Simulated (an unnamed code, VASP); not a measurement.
# Cross-check of WS2 between VASP and the unnamed code, part 3 of 3

Aim: how closely do two programs agree when they are given the same cell, functional and k mesh? The cell is taken from a series of runs on this material, whose earlier steps may have relaxed, scaled, displaced or heated it; both programs get it as it stands.

VASP 6.6.1 and the unnamed code.

So far: VASP: zone-centre phonons, PBEsol, pair 1; the unnamed code: zone-centre phonons, PBEsol, pair 1; Comparison; VASP: zone-centre phonons, PBEsol, pair 2; the unnamed code: zone-centre phonons, PBEsol, pair 2; Side by side.

### 8. The unnamed code: zone-centre phonons, PBEsol, pair 3

Level of this step: the unnamed code beside VASP: Kohn-Sham DFT, plane waves, PBEsol (unnamed code).

Second derivatives magnify differences that forces hide, and they need a tight electronic threshold.

The cell is taken from a series of runs on this material, whose earlier steps may have relaxed, scaled, displaced or heated it; both programs get it as it stands.

input.yaml

```yaml
crystal:
  lattice:
    - [3.1458467052, 0.0, 0.0]
    - [-1.5729233526, 2.7788708263, 0.0]
    - [0.0, 0.0, 30.0]
  atoms:
    - { symbol: W, position: [0.3340895953, 0.6681791906, 0.3333333333] }
    - { symbol: S, position: [0.6662885357, 0.3325770713, 0.3851806178] }
    - { symbol: S, position: [0.6662885357, 0.3325770713, 0.2814860489] }
  periodic: [true, true, false]
kpoints:
  mp_grid: { grid: [12, 12, 1] }
hamiltonian:
  xc: pbesol
  pseudopotentials: { kind: paw, paw: { folder: soft_1 }, xc_functional: pbe }
scf:
  occupations: { method: fixed }
output:
  eigenvalues: true
phonons:
  method: dfpt
```

Command:

```console
> dft run input.yaml --threads 4 --pin off --max-ram 16384MiB --backend cpu --events-out ev --progress --plain --runs-dir out
```

Numbers of over 12 decimals in the logs are rounded to 6 here.

What it wrote:

```text
[...]
Crystal: 3 atoms, lattice volume = 262.257 Å³
Basis set: ecut = 420 eV, 5141 PW (Γ), exchange–correlation on 48×48×432 points (8 copies of the dense FFT grid, shifted against one another)
Bands: 17, of which v1, the nominal top of the filled ones, is band 13 counted from 1 (12 counted from 0)
Symmetry: 4 space group operations
k-points: 43 of 144 (irreducible under 2 space group operations, time reversal used)
[...]
k-point 2: bands = [... 9 lower, -8.1554, -7.9307, -7.1640, -6.1476, -3.4094, -2.9570, -2.8835, -2.0970]
  k-point 42: bands = [... 9 lower, -9.3502, -9.0731, -7.6028, -6.4547, -3.2944, -2.3536, -2.3157, -0.6150]
[...]
ASR residual: 1.150e-4 → 0.000e0 eV/Å²; symmetrization residual: 6.933e-6 eV/Å²
  ASR residual per site (eV/Å²): 2.38e-5 1.15e-4 1.15e-4
  Γ frequencies (cm⁻¹): 0.00 0.00 0.00 290.92 294.45 348.93 353.96 414.78 433.05
[...]
[key lines of the parts left out:]
SCF converged after 13 iterations
Free energy (F): -12030.054168 eV
Fermi energy:    -5.774405 eV
```

Elapsed: 39 s, on 4 threads of Arm Neoverse V2, shared host; peak memory 1 GiB.

### 9. VASP: zone-centre phonons, PBEsol, pair 3

The same cell, functional and mesh now go to VASP, with its own data sets.

INCAR

```
SYSTEM = WS2
PREC = Accurate
ENCUT = 600
EDIFF = 1E-08
NELM = 120
ISMEAR = 0
SIGMA = 0.01
LREAL = .FALSE.
ALGO = Normal
GGA = PS
NBANDS = 15
LASPH = .TRUE.
LORBIT = 11
LWAVE = .FALSE.
LCHARG = .FALSE.
ISIF = 2
LDIPOL = .TRUE.
IDIPOL = 3
DIPOL = 0.5 0.5 0.333
LVHAR = .TRUE.
IBRION = 8
GGA_COMPAT = .FALSE.
EFERMI = MIDGAP
NELMDL = -8
KPAR = 2
```

POSCAR

```
WS2
1.0
    3.1458467052      0.0000000000      0.0000000000
   -1.5729233526      2.7788708263      0.0000000000
    0.0000000000      0.0000000000     30.0000000000
W S
1 2
Direct
    0.3340895953      0.6681791906      0.3333333333
    0.6662885356      0.3325770713      0.3851806177
    0.6662885356      0.3325770713      0.2814860488
```

KPOINTS

```
Automatic mesh
0
Gamma
12 12 1
0 0 0
```

PAW data sets: W and S (PBE family, release 64).

Command:

```console
> mpirun -np 2 vasp_std
```

What it wrote:

```text
[... set-up lines as in an earlier step ...]
 entering main loop
       N       E                     dE             d eps       ncg     rms          rms(c)
DAV:   1     0.145541174393E+03    0.14554E+03   -0.60840E+03  1290   0.943E+02
DAV:   2    -0.705086088048E+01   -0.15259E+03   -0.14140E+03  2206   0.165E+02
DAV:   3    -0.262607154082E+02   -0.19210E+02   -0.19043E+02  1843   0.746E+01
DAV:   4    -0.266642722469E+02   -0.40356E+00   -0.40131E+00  1711   0.135E+01
[...]
DAV:  28    -0.252917405380E+02   -0.46379E-07    0.58158E-10  1408   0.592E-05    0.352E-05
DAV:  29    -0.252917405598E+02   -0.21818E-07    0.71012E-10  1149   0.398E-05    0.113E-05
DAV:  30    -0.252917405689E+02   -0.90831E-08    0.77816E-10  1317   0.270E-05
   1 F= -.25291741E+02 E0= -.25291741E+02  d E =0.000000E+00
 Linear response reoptimize wavefunctions to high precision
DAV:   1    -0.252917405702E+02   -0.12712E-08    0.82492E-10  1310   0.118E-05
DAV:   2    -0.252917405701E+02    0.41837E-10    0.82950E-10  1387   0.477E-06
 Linear response DOF=           6
 Linear response progress:
[...]
RMM:  17    -0.931679690648E-01   -0.11895E-09   -0.29719E-07  2258   0.991E-05    0.364E-07
RMM:  18    -0.931679686566E-01    0.40819E-09   -0.29597E-07  2083   0.985E-05    0.175E-07
RMM:  19    -0.931679685392E-01    0.11739E-09   -0.29646E-07  1925   0.983E-05    0.889E-08
 first order change of Fermi-energy  -0.57805E-02
 force on displaced ion       2 direction 2 :   0.000 -10.453   0.335
 Linear response progress:
  Degree of freedom:   6/  6
       N       E                     dE             d eps       ncg     rms          rms(c)
RMM:   1    -0.195241803543E+00   -0.19524E+00   -0.13765E-01  3664   0.250E+00
RMM:   2    -0.152878805958E+00    0.42363E-01   -0.17737E-02  2185   0.820E-01    0.394E-01
RMM:   3    -0.147991026334E+00    0.48878E-02   -0.13869E-02  2318   0.438E-01    0.291E-01
RMM:   4    -0.147314096234E+00    0.67693E-03   -0.99221E-04  2118   0.159E-01    0.170E-01
[...]
RMM:  24    -0.148017095671E+00   -0.53050E-07   -0.55822E-08  2127   0.104E-04    0.391E-07
RMM:  25    -0.148017126300E+00   -0.30629E-07   -0.55250E-08  2247   0.104E-04    0.236E-07
RMM:  26    -0.148017133869E+00   -0.75697E-08   -0.56187E-08  2000   0.103E-04    0.673E-08
 first order change of Fermi-energy   0.15101E+01
 force on displaced ion       2 direction 3 :  -0.000   0.339 -20.411
 Linear response finished
```

OUTCAR, selected parts (step 9):

```text
  Total       -0.4772901     -1.7290698     -0.0918537      0.0000000      0.0000000      0.0000000
  in kB       -2.9158543    -10.5632106     -0.5611514      0.0000000      0.0000000      0.0000000
  external PRESSURE =      -4.6800721 kB  Pullay stress =       0.0000000 kB

 POSITION                                       TOTAL-FORCE (eV/Angst)
 -----------------------------------------------------------------------------------
      0.00000      1.85678     10.00000         0.000000      0.001928      0.000000
      1.57292      0.92419     11.55542        -0.000000     -0.000964     -0.026843
      1.57292      0.92419      8.44458        -0.000000     -0.000964      0.026843
 -----------------------------------------------------------------------------------
    total drift:                                0.000000      0.000235      0.000004

[... 1 part as in an earlier step ...]

[... 1 further part left out ...]
```

### 10. Comparison

What differs besides the data sets and the points named for the pairs above, as far as they apply: the data sets hold 26 valence electrons in the unnamed code (on its PAW soft_1 files) and 18 in VASP. Total energies have different zeros and are not compared.

The two programs side by side:

| quantity | unnamed code | VASP | difference |
| --- | --- | --- | --- |
| frequency 9 of the sorted lists (cm⁻¹) | 433.1 | 463.7 | -30.7 |

That frequency is where the two lists differ most. Here are all the zone-centre modes by rising frequency (cm⁻¹; imaginary ones negative). Three are rigid translations and should lie at zero:

| program | modes |
| --- | --- |
| unnamed code | 0.0, 0.0, 0.0, 290.9, 294.4, 348.9, 354.0, 414.8, 433.1 |
| VASP | -28.8, 0.0, 0.0, 292.8, 296.3, 351.0, 356.1, 419.4, 463.7 |

Not compared: the zone-centre modes one by one (VASP has an acoustic mode far from zero). Where the cell holds vacuum, a pressure given here is an average over it and none of the material.

### 11. Results

* difference in frequency 9 of the sorted lists (zone-centre phonons, PBEsol, pair 1): -31 cm⁻¹
* difference in frequency 9 of the sorted lists (zone-centre phonons, PBEsol, pair 2): -31 cm⁻¹
* difference in frequency 9 of the sorted lists (zone-centre phonons, PBEsol, pair 3): -31 cm⁻¹

What this shows: The difference in frequency 9 of the sorted lists is -31 cm⁻¹ (zone-centre phonons, PBEsol, pair 1). The data sets hold unlike numbers of valence electrons (26 in the unnamed code and 18 in VASP), so part of the differences may come from the potentials. What causes the difference of the zone-centre phonons, PBEsol, pair 1 pair stays open here. What causes the difference of the zone-centre phonons, PBEsol, pair 2 pair stays open here. What causes the difference of the zone-centre phonons, PBEsol, pair 3 pair stays open here. 1 further pair of this series is not shown here. How closely two codes agree says nothing of how well the functional describes the real material.

### Going back: the dipole correction in a response run

Steps 2 and 5, named below, aren't in this part.

The input of VASP's phonon run in step 2 combines linear response (IBRION = 8) with the dipole correction (LDIPOL). VASP doesn't warn of that, but in this version the combination can spoil the modes that move atoms along the normal. The modes show it: a free slab can be moved in any direction at no cost, so three of them must be zero, yet only two lie within 10 cm⁻¹ of zero.

The rerun leaves the dipole correction out. Changes to INCAR:

```diff
-LDIPOL = .TRUE.
-IDIPOL = 3
-DIPOL = 0.5 0.5 0.333
-LVHAR = .TRUE.
-KPAR = 2
+KPAR = 4
```

KPAR shares the k points among the ranks. The runs side by side:

| run | LDIPOL |
| --- | --- |
| first run | on |
| rerun | off |
| finite displacements | on |

The modes in cm⁻¹, with imaginary ones negative and each column sorted, so that a row need not be the same vibration throughout:

| no. | first run | rerun | finite displacements |
| --- | --- | --- | --- |
| 1 | -28.8 | 0.0 | 0.0 |
| 2 | 0.0 | 0.0 | 0.0 |
| 3 | 0.0 | 0.0 | 0.0 |
| 4 | 294.7 | 294.7 | 294.7 |
| 5 | 294.7 | 294.7 | 294.7 |
| 6 | 353.7 | 353.7 | 353.7 |
| 7 | 353.7 | 353.7 | 353.7 |
| 8 | 419.3 | 418.7 | 418.7 |
| 9 | 463.7 | 435.1 | 435.1 |

Finite displacements (IBRION = 6) are an independent check, and do work with the dipole correction. Row by row, the rerun and that check differ by at most 0.1 cm⁻¹. Differences are taken before rounding. The first run was on 2 MPI ranks of Intel Xeon 6975P-C (Granite Rapids), shared host. The new runs used another build of VASP 6.6.1, on 4 MPI ranks of AMD EPYC (Zen 3) in a virtual machine, shared host.

Other runs of this study shared this setting, and were rerun too (modes are numbered from the lowest):

| run | quantity | first | rerun |
| --- | --- | --- | --- |
| PBEsol phonon run, first cell vector 3.209 Å (step 5) | mode 1 (cm⁻¹) | -28.8 | 0.0 |
|  | mode 9 (cm⁻¹) | 463.7 | 435.2 |
| PBEsol phonon run, first cell vector 3.146 Å (step 9) | mode 1 (cm⁻¹) | -28.8 | 0.0 |
|  | mode 9 (cm⁻¹) | 463.7 | 435.2 |

Row by row, the first run and the rerun differ most at no. 1 (-28.8 against 0.0 cm⁻¹) and no. 9 (463.7 against 435.1 cm⁻¹). The new values replace the first ones. The other numbers above are still those of the first settings.

[Lines on the potential files, build, host, timing and source positions are cut from VASP's logs without a mark.]

[Logs are printed without paths, hosts, clocks, repeated set-up lines and the standing remarks that a program may print on its own settings, such as how far it seeks lower states.]

[Hosts, paths, dates, database ids (printed as entryN), source tags and the programs' standing remarks are cut or masked in the printed files.]

[VASP runs that did not converge can be left out without a line of their own.]
